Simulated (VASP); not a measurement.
**GaP: how numerical settings change the zone-centre modes**

How far do the zone-centre frequencies of GaP depend on the numerical settings? The starting structure is a measured crystal structure from the Crystallography Open Database.

Calculated with VASP 6.6.1; Kohn-Sham DFT with plane waves and PAW; LDA.

## (1) The starting structure

Symmetry: F-43m, No. 216, cubic system. Conventional cell: a = 5.451 Å, b = 5.451 Å, c = 5.451 Å, α = 90.00°, β = 90.00°, γ = 90.00°. Nearest to Ga lie 4 P at 2.36 Å. Nearest to P lie 4 Ga at 2.36 Å. Farther neighbours are not listed.

As a file:

```xyz
2
Lattice="0.0000 2.7252 2.7252 2.7252 0.0000 2.7252 2.7252 2.7252 0.0000" Properties=species:S:1:pos:R:3 pbc="T T T"
Ga    0.0000    0.0000    0.0000
P     4.0879    4.0879    4.0879
```

## (2) Reference modes

The cell comes from a relaxation at this level, not shown (39.20 Å³).

INCAR reads:

```
SYSTEM = GaP
PREC = Accurate
ENCUT = 450
EDIFF = 1E-08
NELM = 100
ISMEAR = 0
SIGMA = 0.03
LREAL = .FALSE.
ALGO = Normal
GGA = CA
LORBIT = 11
LWAVE = .FALSE.
LCHARG = .FALSE.
KPAR = 2
IBRION = 8
LEPSILON = .TRUE.
ISIF = 2
```

POSCAR reads:

```
GaP
1.0
    0.0000000000      2.6962074752      2.6962074752
    2.6962074752      0.0000000000      2.6962074752
    2.6962074752      2.6962074752      0.0000000000
Ga P
1 1
Direct
    0.0000000000      0.0000000000      0.0000000000
    0.7500000000      0.7500000000      0.7500000000
```

KPOINTS reads:

```
Automatic mesh
0
Gamma
8 8 8
0 0 0
```

PAW data sets: Ga_d and P (LDA family, release 64).

Started as:

```
$ mpirun -np 2 vasp_std
```

The log of the run:

```text
[banner, memory and clock lines left out]
running    2 mpi-ranks, on    1 nodes
 distrk:  each k-point on    1 cores,    2 groups
 distr:  one band on    1 cores,    1 groups

 POSCAR found type information on POSCAR GaP
 POSCAR found :  2 types and       2 ions
 LDA part: xc-table for (Slater(with rela. corr.)+CA(PZ))
 , standard interpolation
 POSCAR, INCAR and KPOINTS ok, starting setup
 FFT: planning ... GRIDC
 FFT: planning ... GRID_SOFT
 FFT: planning ... GRID
 WAVECAR not read
 entering main loop
       N       E                     dE             d eps       ncg     rms          rms(c)
DAV:   1     0.727432737509E+02    0.72743E+02   -0.88020E+03   770   0.182E+03
DAV:   2    -0.482161136306E+01   -0.77565E+02   -0.74920E+02   799   0.310E+02
DAV:   3    -0.106790281741E+02   -0.58574E+01   -0.58258E+01   974   0.733E+01
DAV:   4    -0.107825074497E+02   -0.10348E+00   -0.10342E+00   939   0.105E+01
DAV:   5    -0.107843397851E+02   -0.18323E-02   -0.18322E-02   948   0.116E+00    0.448E+00
DAV:   6    -0.105054103028E+02    0.27893E+00   -0.46032E-01  1167   0.130E+01    0.289E+00
DAV:   7    -0.104549848860E+02    0.50425E-01   -0.11066E-01   953   0.257E+00    0.108E+00
DAV:   8    -0.104503206703E+02    0.46642E-02   -0.13118E-02   867   0.154E+00    0.195E-01
DAV:   9    -0.104502911307E+02    0.29540E-04   -0.10810E-03  1132   0.512E-01    0.593E-02
DAV:  10    -0.104502895960E+02    0.15348E-05   -0.52911E-05  1139   0.913E-02    0.214E-02
DAV:  11    -0.104502957670E+02   -0.61710E-05   -0.78410E-06   925   0.481E-02    0.546E-03
DAV:  12    -0.104502955706E+02    0.19641E-06   -0.74797E-07  1049   0.129E-02    0.377E-03
DAV:  13    -0.104502955746E+02   -0.39845E-08   -0.11941E-07   849   0.336E-03    0.577E-04
DAV:  14    -0.104502955732E+02    0.13679E-08   -0.57205E-09   527   0.127E-03
   1 F= -.10450296E+02 E0= -.10450296E+02  d E =-.242047E-17
 Linear response reoptimize wavefunctions to high precision
DAV:   1    -0.104502955734E+02   -0.20555E-09   -0.17358E-09   717   0.455E-04
DAV:   2    -0.104502955734E+02   -0.27285E-11   -0.20617E-10   412   0.145E-04
 Linear response G [H, r] |phi>, progress :
  Direction:   1
       N       E                     dE             d eps       ncg     rms
RMM:   1    -0.409482410887E+02   -0.40948E+02    0.16551E+02   893   0.276E+02
RMM:   2    -0.505723601210E+02   -0.96241E+01   -0.44922E+01  1485   0.445E+01
RMM:   3    -0.513540949349E+02   -0.78173E+00   -0.58908E+00  1515   0.116E+01
RMM:   4    -0.514273257107E+02   -0.73231E-01   -0.43082E-01  1536   0.337E+00
RMM:   5    -0.514348564688E+02   -0.75308E-02   -0.41553E-02  1564   0.990E-01
RMM:   6    -0.514323105556E+02    0.25459E-02    0.90301E-03  1558   0.299E-01
RMM:   7    -0.514332364814E+02   -0.92593E-03    0.18275E-03  1594   0.114E-01
RMM:   8    -0.514334076009E+02   -0.17112E-03    0.49391E-04  1579   0.453E-02
RMM:   9    -0.514333840618E+02    0.23539E-04    0.79055E-04  1596   0.201E-02
RMM:  10    -0.514334491388E+02   -0.65077E-04    0.16429E-04  1558   0.998E-03
RMM:  11    -0.514334705402E+02   -0.21401E-04   -0.57987E-05  1412   0.514E-03
RMM:  12    -0.514334650788E+02    0.54613E-05   -0.26725E-06  1247   0.328E-03
RMM:  13    -0.514334660798E+02   -0.10010E-05   -0.12719E-05  1001   0.236E-03
RMM:  14    -0.514334658603E+02    0.21955E-06   -0.10394E-05   811   0.202E-03
RMM:  15    -0.514334660206E+02   -0.16037E-06   -0.12015E-05   697   0.186E-03
RMM:  16    -0.514334658790E+02    0.14164E-06   -0.10528E-05   649   0.181E-03
RMM:  17    -0.514334659288E+02   -0.49810E-07   -0.11209E-05   630   0.172E-03
RMM:  18    -0.514334659728E+02   -0.44032E-07   -0.12098E-05   604   0.172E-03
 Linear response G [H, r] |phi>, progress :
  Direction:   2
       N       E                     dE             d eps       ncg     rms
RMM:   1    -0.400280135162E+02   -0.40028E+02    0.13774E+02   905   0.275E+02
RMM:   2    -0.511792002175E+02   -0.11151E+02   -0.39239E+01  1477   0.442E+01
RMM:   3    -0.527165218656E+02   -0.15373E+01   -0.60931E+00  1489   0.117E+01
RMM:   4    -0.527967773811E+02   -0.80256E-01   -0.43269E-01  1524   0.339E+00
RMM:   5    -0.528048619410E+02   -0.80846E-02   -0.42296E-02  1550   0.953E-01
RMM:   6    -0.528023323308E+02    0.25296E-02    0.92463E-03  1569   0.286E-01
RMM:   7    -0.528032891097E+02   -0.95678E-03    0.16915E-03  1579   0.104E-01
RMM:   8    -0.528034499411E+02   -0.16083E-03    0.43988E-04  1572   0.411E-02
RMM:   9    -0.528034196238E+02    0.30317E-04    0.79703E-04  1587   0.175E-02
RMM:  10    -0.528034853328E+02   -0.65709E-04    0.15419E-04  1552   0.834E-03
RMM:  11    -0.528035056792E+02   -0.20346E-04   -0.46624E-05  1386   0.409E-03
RMM:  12    -0.528035007084E+02    0.49708E-05    0.37344E-06  1232   0.230E-03
RMM:  13    -0.528035010847E+02   -0.37632E-06    0.10774E-07   985   0.160E-03
RMM:  14    -0.528035015957E+02   -0.51100E-06   -0.49912E-06   791   0.124E-03
RMM:  15    -0.528035014410E+02    0.15472E-06   -0.34084E-06   696   0.117E-03
RMM:  16    -0.528035017117E+02   -0.27069E-06   -0.61555E-06   657   0.100E-03
RMM:  17    -0.528035015316E+02    0.18006E-06   -0.42926E-06   622   0.105E-03
RMM:  18    -0.528035018474E+02   -0.31578E-06   -0.76720E-06   597   0.951E-04
RMM:  19    -0.528035014920E+02    0.35536E-06   -0.29550E-06   551   0.993E-04
 Linear response G [H, r] |phi>, progress :
[...]
RMM:   6    -0.119461559897E+01   -0.32710E-02   -0.55665E-04  4880   0.156E-01    0.257E-02
RMM:   7    -0.119437570929E+01    0.23989E-03   -0.31817E-05  4826   0.577E-02    0.725E-03
RMM:   8    -0.119478115867E+01   -0.40545E-03   -0.95923E-06  5032   0.216E-02    0.100E-03
RMM:   9    -0.119473721204E+01    0.43947E-04   -0.15208E-06  5064   0.819E-03    0.506E-04
RMM:  10    -0.119473032253E+01    0.68895E-05    0.59884E-07  5046   0.301E-03    0.158E-04
RMM:  11    -0.119472912639E+01    0.11961E-05   -0.95300E-08  4997   0.124E-03    0.173E-04
RMM:  12    -0.119472469955E+01    0.44268E-05    0.72487E-08  4469   0.460E-04    0.420E-05
RMM:  13    -0.119472376166E+01    0.93789E-06    0.17237E-08  3332   0.188E-04    0.197E-05
RMM:  14    -0.119472484913E+01   -0.10875E-05    0.23322E-09  1919   0.906E-05    0.130E-05
RMM:  15    -0.119472562991E+01   -0.78078E-06   -0.22172E-09  1505   0.630E-05    0.123E-06
 change of polarisation eV/A/(eV/A) component  2 :     0.765     2.268     0.344
 dielectric tensor                  component  2 :     3.529    11.470     1.588
 Linear response to external field, progress :
  Direction:   3
       N       E                     dE             d eps       ncg     rms          rms(c)
RMM:   1    -0.137859394027E+00   -0.13786E+00    0.51850E+00  2749   0.970E+00
RMM:   2    -0.120355602579E+01   -0.10657E+01   -0.10135E-01  4732   0.212E+00    0.150E+00
RMM:   3    -0.116323983629E+01    0.40316E-01   -0.36454E-02  4734   0.124E+00    0.849E-01
RMM:   4    -0.118641672118E+01   -0.23177E-01   -0.42415E-02  4851   0.125E+00    0.153E-01
RMM:   5    -0.119134430631E+01   -0.49276E-02   -0.29302E-03  4786   0.384E-01    0.396E-02
RMM:   6    -0.119461634296E+01   -0.32720E-02   -0.55652E-04  4879   0.156E-01    0.257E-02
RMM:   7    -0.119437567509E+01    0.24067E-03   -0.31886E-05  4828   0.577E-02    0.726E-03
RMM:   8    -0.119478057492E+01   -0.40490E-03   -0.96001E-06  5032   0.216E-02    0.100E-03
RMM:   9    -0.119473640111E+01    0.44174E-04   -0.15188E-06  5064   0.819E-03    0.506E-04
RMM:  10    -0.119472891711E+01    0.74840E-05    0.59883E-07  5048   0.301E-03    0.158E-04
RMM:  11    -0.119472938922E+01   -0.47211E-06   -0.96933E-08  4996   0.124E-03    0.173E-04
RMM:  12    -0.119472424806E+01    0.51412E-05    0.74268E-08  4466   0.460E-04    0.421E-05
RMM:  13    -0.119472487793E+01   -0.62986E-06    0.15692E-08  3322   0.189E-04    0.197E-05
RMM:  14    -0.119472373414E+01    0.11438E-05    0.25994E-09  1934   0.924E-05    0.134E-05
RMM:  15    -0.119472385014E+01   -0.11600E-06   -0.55490E-09  1533   0.633E-05    0.139E-06
 change of polarisation eV/A/(eV/A) component  3 :     0.612     0.538     2.268
 dielectric tensor                  component  3 :     2.824     2.484    11.470
 Linear response DOF=           2
 Linear response progress:
  Degree of freedom:   1/  2
       N       E                     dE             d eps       ncg     rms          rms(c)
RMM:   1    -0.167149496054E+00   -0.16715E+00    0.11630E-01  3208   0.996E+00
RMM:   2    -0.165257898029E+00    0.18916E-02   -0.31827E-02  4568   0.167E+00    0.562E-02
RMM:   3    -0.165518488364E+00   -0.26059E-03   -0.41837E-03  4800   0.449E-01    0.422E-02
RMM:   4    -0.165277577309E+00    0.24091E-03   -0.80582E-04  4980   0.169E-01    0.104E-02
RMM:   5    -0.165327392451E+00   -0.49815E-04   -0.26498E-04  5016   0.459E-02    0.544E-03
RMM:   6    -0.165314100023E+00    0.13292E-04   -0.69580E-05  4961   0.175E-02    0.554E-04
RMM:   7    -0.165310830608E+00    0.32694E-05   -0.45884E-05  4996   0.722E-03    0.461E-04
RMM:   8    -0.165307156292E+00    0.36743E-05   -0.33835E-05  4980   0.317E-03    0.775E-05
RMM:   9    -0.165305806573E+00    0.13497E-05   -0.14520E-05  5032   0.140E-03    0.454E-05
RMM:  10    -0.165304821358E+00    0.98522E-06   -0.68293E-06  5120   0.643E-04    0.331E-05
RMM:  11    -0.165304397038E+00    0.42432E-06   -0.41850E-06  5025   0.292E-04    0.136E-05
RMM:  12    -0.165304131978E+00    0.26506E-06   -0.28521E-06  4900   0.144E-04    0.254E-06
RMM:  13    -0.165304072929E+00    0.59049E-07   -0.19540E-06  5209   0.699E-05    0.159E-06
RMM:  14    -0.165304005364E+00    0.67565E-07   -0.14537E-06  4842   0.332E-05    0.275E-07
RMM:  15    -0.165303967527E+00    0.37837E-07   -0.10867E-06  4247   0.168E-05    0.407E-07
RMM:  16    -0.165303931367E+00    0.36160E-07   -0.80286E-07  3476   0.886E-06    0.158E-07
RMM:  17    -0.165303867365E+00    0.64002E-07   -0.16427E-07  3304   0.524E-06    0.504E-08
 first order change of Fermi-energy   0.10935E-02
 force on displaced ion       1 direction 1 : -10.497  -0.000  -0.000
 Born effective charge ion    1 direction 1 :   2.049   0.000   0.000
 Linear response progress:
  Degree of freedom:   2/  2
       N       E                     dE             d eps       ncg     rms          rms(c)
RMM:   1    -0.507518343755E-01   -0.50752E-01    0.58542E-03  5434   0.210E+00
RMM:   2    -0.473614928158E-01    0.33903E-02   -0.71073E-03  4348   0.634E-01    0.123E-01
RMM:   3    -0.473872443546E-01   -0.25752E-04   -0.57965E-04  4806   0.197E-01    0.597E-02
RMM:   4    -0.476591147012E-01   -0.27187E-03   -0.13096E-04  4693   0.811E-02    0.115E-02
RMM:   5    -0.476685051375E-01   -0.93904E-05   -0.13855E-05  5022   0.279E-02    0.719E-03
RMM:   6    -0.476476269626E-01    0.20878E-04    0.21109E-07  4743   0.107E-02    0.351E-03
RMM:   7    -0.476512663768E-01   -0.36394E-05    0.63133E-07  4943   0.390E-03    0.214E-03
RMM:   8    -0.476493224182E-01    0.19440E-05    0.63145E-07  4829   0.146E-03    0.668E-05
RMM:   9    -0.476489492025E-01    0.37322E-06    0.30735E-08  4895   0.449E-04    0.114E-04
RMM:  10    -0.476486613431E-01    0.28786E-06    0.21477E-08  4759   0.153E-04    0.130E-05
RMM:  11    -0.476487736820E-01   -0.11234E-06    0.73459E-09  4844   0.586E-05    0.567E-06
RMM:  12    -0.476487288671E-01    0.44815E-07    0.61285E-09  4957   0.239E-05    0.120E-06
RMM:  13    -0.476487694144E-01   -0.40547E-07    0.21029E-09  4642   0.951E-06    0.128E-06
RMM:  14    -0.476487395277E-01    0.29887E-07    0.82276E-10  3180   0.370E-06    0.405E-07
RMM:  15    -0.476487268469E-01    0.12681E-07   -0.18502E-09  2126   0.202E-06    0.700E-08
 first order change of Fermi-energy  -0.93217E-03
 force on displaced ion       2 direction 1 : -10.486   0.000   0.000
 Born effective charge ion    2 direction 1 :  -2.189   0.000   0.000
 Born effective charges drift removed
 Linear response finished
```

Wall time 2 min (2 MPI ranks of Intel Xeon 6975P-C (Granite Rapids), shared host); peak memory 0.45 GiB.

The logs omit lines about the potential files and the build; timing stands in the text.

Parts of OUTCAR (step 2):

```text
ion  position               nearest neighbor table
   1  0.000  0.000  0.000-   2 2.33   2 2.33   2 2.33   2 2.33
   2  0.750  0.750  0.750-   1 2.33   1 2.33   1 2.33   1 2.33

  LATTYP: Found a face centered cubic cell.
 ALAT       =     5.3924149504

 Subroutine GETGRP returns: Found 24 space group operations
 (whereof 24 operations were pure point group operations)

The static configuration has the point symmetry T_d .

 Found     29 irreducible k-points:

   k-points           NKPTS =     29   k-points in BZ     NKDIM =     29   number of bands    NBANDS=     13

   dimension x,y,z NGX =    28 NGY =   28 NGZ =   28
   dimension x,y,z NGXF=    56 NGYF=   56 NGZF=   56

   ENCUT  =  450.0 eV  33.07 Ry    5.75 a.u.   6.60  6.60  6.60*2*pi/ulx,y,z

   NELECT =      18.0000    total number of electrons

 k-points in reciprocal lattice and weights: Automatic mesh
   0.00000000  0.00000000  0.00000000       0.002
   0.12500000  0.00000000  0.00000000       0.016
   0.25000000  0.00000000  0.00000000       0.016
   0.37500000  0.00000000  0.00000000       0.016
   0.50000000  0.00000000  0.00000000       0.008
   0.12500000  0.12500000  0.00000000       0.012
   0.25000000  0.12500000  0.00000000       0.047
   0.37500000  0.12500000  0.00000000       0.047
   0.50000000  0.12500000  0.00000000       0.047
[...]
-0.37500000  0.50000000  0.12500000       0.023
  -0.25000000  0.50000000  0.25000000       0.012

 average (electrostatic) potential at core
       1 -66.2679       2 -84.3133

  Total       -0.0057455     -0.0057455     -0.0057455     -0.0000000      0.0000000     -0.0000000
  in kB       -0.2348285     -0.2348285     -0.2348285     -0.0000000      0.0000000     -0.0000000
  external PRESSURE =      -0.2348285 kB  Pullay stress =       0.0000000 kB

  energy-cutoff  :      450.00
  volume of cell :       39.20
      direct lattice vectors                 reciprocal lattice vectors
     0.000000000  2.696207475  2.696207475    -0.185445669  0.185445669  0.185445669
     2.696207475  0.000000000  2.696207475     0.185445669 -0.185445669  0.185445669
     2.696207475  2.696207475  0.000000000     0.185445669  0.185445669 -0.185445669

 POSITION                                       TOTAL-FORCE (eV/Angst)
 -----------------------------------------------------------------------------------
      0.00000      0.00000      0.00000         0.000000      0.000000      0.000000
      4.04431      4.04431      4.04431        -0.000000     -0.000000     -0.000000
 -----------------------------------------------------------------------------------
    total drift:                               -0.000000     -0.000000     -0.000000

 MACROSCOPIC STATIC DIELECTRIC TENSOR (including local field effects in DFT)
 ------------------------------------------------------
          11.469652    -0.000000    -0.000000
           0.000000    11.469652     0.000000
          -0.000000    -0.000000    11.469652
 ------------------------------------------------------

 PIEZOELECTRIC TENSOR (including local field effects)  for field in x, y, z        (C/m^2)
          XX          YY          ZZ          XY          YZ          ZX
  --------------------------------------------------------------------------------
  x     0.00000    -0.00000     0.00000     0.00000     0.79163     0.00000
  y    -0.00000     0.00000     0.00000     0.00000     0.00000     0.79163
  z    -0.00000     0.00000     0.00000     0.79163     0.00000     0.00000

 BORN EFFECTIVE CHARGES (including local field effects) (in |e|, cummulative output)
 ---------------------------------------------------------------------------------
 ion    1
    1     2.12202     0.00000     0.00000
    2     0.00000     2.12202     0.00000
    3     0.00000     0.00000     2.12202
 ion    2
    1    -2.12202    -0.00000    -0.00000
    2    -0.00000    -2.12202    -0.00000
    3    -0.00000    -0.00000    -2.12202

 Eigenvectors and eigenvalues of the dynamical matrix
 ----------------------------------------------------

   1 f  =   10.933405 THz    68.696610 2PiTHz  364.699138 cm-1    45.216910 meV
             X         Y         Z           dx          dy          dz
      0.000000  0.000000  0.000000     0.000000    0.000000   -0.554816
      4.044311  4.044311  4.044311     0.000000    0.000000    0.831973

   2 f  =   10.933405 THz    68.696610 2PiTHz  364.699138 cm-1    45.216910 meV
             X         Y         Z           dx          dy          dz
      0.000000  0.000000  0.000000     0.000000    0.554816   -0.000000
      4.044311  4.044311  4.044311    -0.000000   -0.831973    0.000000

   3 f  =   10.933405 THz    68.696610 2PiTHz  364.699138 cm-1    45.216910 meV
             X         Y         Z           dx          dy          dz
      0.000000  0.000000  0.000000    -0.554816    0.000000   -0.000000
      4.044311  4.044311  4.044311     0.831973   -0.000000   -0.000000

   4 f/i=    0.002656 THz     0.016690 2PiTHz    0.088605 cm-1     0.010986 meV
             X         Y         Z           dx          dy          dz
      0.000000  0.000000  0.000000     0.730944   -0.379782   -0.116905
      4.044311  4.044311  4.044311     0.487442   -0.253264   -0.077960

   5 f/i=    0.002656 THz     0.016690 2PiTHz    0.088605 cm-1     0.010986 meV
             X         Y         Z           dx          dy          dz
      0.000000  0.000000  0.000000    -0.000000   -0.244765    0.795154
      4.044311  4.044311  4.044311     0.000000   -0.163225    0.530262

   6 f/i=    0.002656 THz     0.016690 2PiTHz    0.088605 cm-1     0.010986 meV
             X         Y         Z           dx          dy          dz
      0.000000  0.000000  0.000000     0.397368    0.698595    0.215042
      4.044311  4.044311  4.044311     0.264992    0.465870    0.143404

 MACROSCOPIC STATIC DIELECTRIC TENSOR IONIC CONTRIBUTION
 ------------------------------------------------------
           1.981173     0.000000     0.000000
           0.000000     1.981173     0.000000
           0.000000     0.000000     1.981173
 ------------------------------------------------------

 ELASTIC MODULI CONTR FROM IONIC RELAXATION (kBar)
 Direction    XX          YY          ZZ          XY          YZ          ZX
 --------------------------------------------------------------------------------
 XX          -0.0000     -0.0000     -0.0000     -0.0000      0.0000     -0.0000
 YY          -0.0000     -0.0000     -0.0000     -0.0000     -0.0000      0.0000
 ZZ          -0.0000     -0.0000     -0.0000      0.0000     -0.0000     -0.0000
 XY          -0.0000     -0.0000      0.0000   -230.2768      0.0000      0.0000
 YZ           0.0000     -0.0000     -0.0000      0.0000   -230.2768      0.0000
 ZX          -0.0000      0.0000     -0.0000      0.0000      0.0000   -230.2768
 --------------------------------------------------------------------------------

 PIEZOELECTRIC TENSOR IONIC CONTR  for field in x, y, z        (C/m^2)
          XX          YY          ZZ          XY          YZ          ZX
  --------------------------------------------------------------------------------
  x    -0.00000    -0.00000    -0.00000    -0.00000    -0.63556    -0.00000
  y    -0.00000    -0.00000    -0.00000    -0.00000    -0.00000    -0.63556
  z    -0.00000    -0.00000    -0.00000    -0.63556    -0.00000    -0.00000
```

Energies printed during the response cycles are not total energies of the cell.

Reference: the zone-centre mode is T2 364.7 cm⁻¹.

## Rerun: too coarse a k mesh for the dielectric tensor

The dielectric tensor of the phonon run in step 2 comes from a 8×8×8 mesh. It converges far more slowly with the k mesh than the energy does, because the transitions with the least energy weigh most and often lie in a small part of the zone. VASP doesn't warn of that, so only denser meshes can show it.

The rerun has a denser mesh (without the modes, to save time). Changes to INCAR:

```diff
-KPAR = 2
+KPAR = 8
-IBRION = 8
```

KPOINTS:

```
Automatic mesh
0
Gamma
16 16 16
0 0 0
```

KPAR shares the k points among the ranks. The runs of the test:

| run | k mesh | ε∞ xx | Born charge xx of the first Ga (e) | Born charge xx of the first P (e) | wall time |
| --- | --- | --- | --- | --- | --- |
| first run | 8×8×8 | 11.470 | 2.122 | -2.122 | 2 min |
| the same again | 8×8×8 | 11.470 | 2.122 | -2.122 | 52 s |
| test | 12×12×12 | 10.686 | 2.069 | -2.069 | 77 s |
| rerun | 16×16×16 | 10.590 | 2.064 | -2.064 | 2.2 min |

The last two rows agree within 0.097 in ε∞ and 0.006 e, so these results are converged in this setting to about that. The first run was on 2 MPI ranks of Intel Xeon 6975P-C (Granite Rapids), shared host. The new runs used another build of VASP 6.6.1, on 8 MPI ranks of AMD EPYC (Zen 3) in a virtual machine, shared host.

ε∞ xx goes from 11.470 to 10.590 (-7.7 %), the Born charge xx of the first Ga goes from 2.122 to 2.064 e (-2.7 %) and the Born charge xx of the first P goes from -2.122 to -2.064 e (-2.7 %). The new values replace the first ones. The other numbers above are still those of the first settings.

[end of part 1 of 2]

[Lines on the potential files, build, host, timing and source positions are cut from VASP's logs without a mark.]

[Logs are printed without paths, hosts, clocks, repeated set-up lines and the standing remarks that a program may print on its own settings, such as how far it seeks lower states.]

[Hosts, paths, dates, database ids (printed as entryN), source tags and the programs' standing remarks are cut or masked in the printed files.]
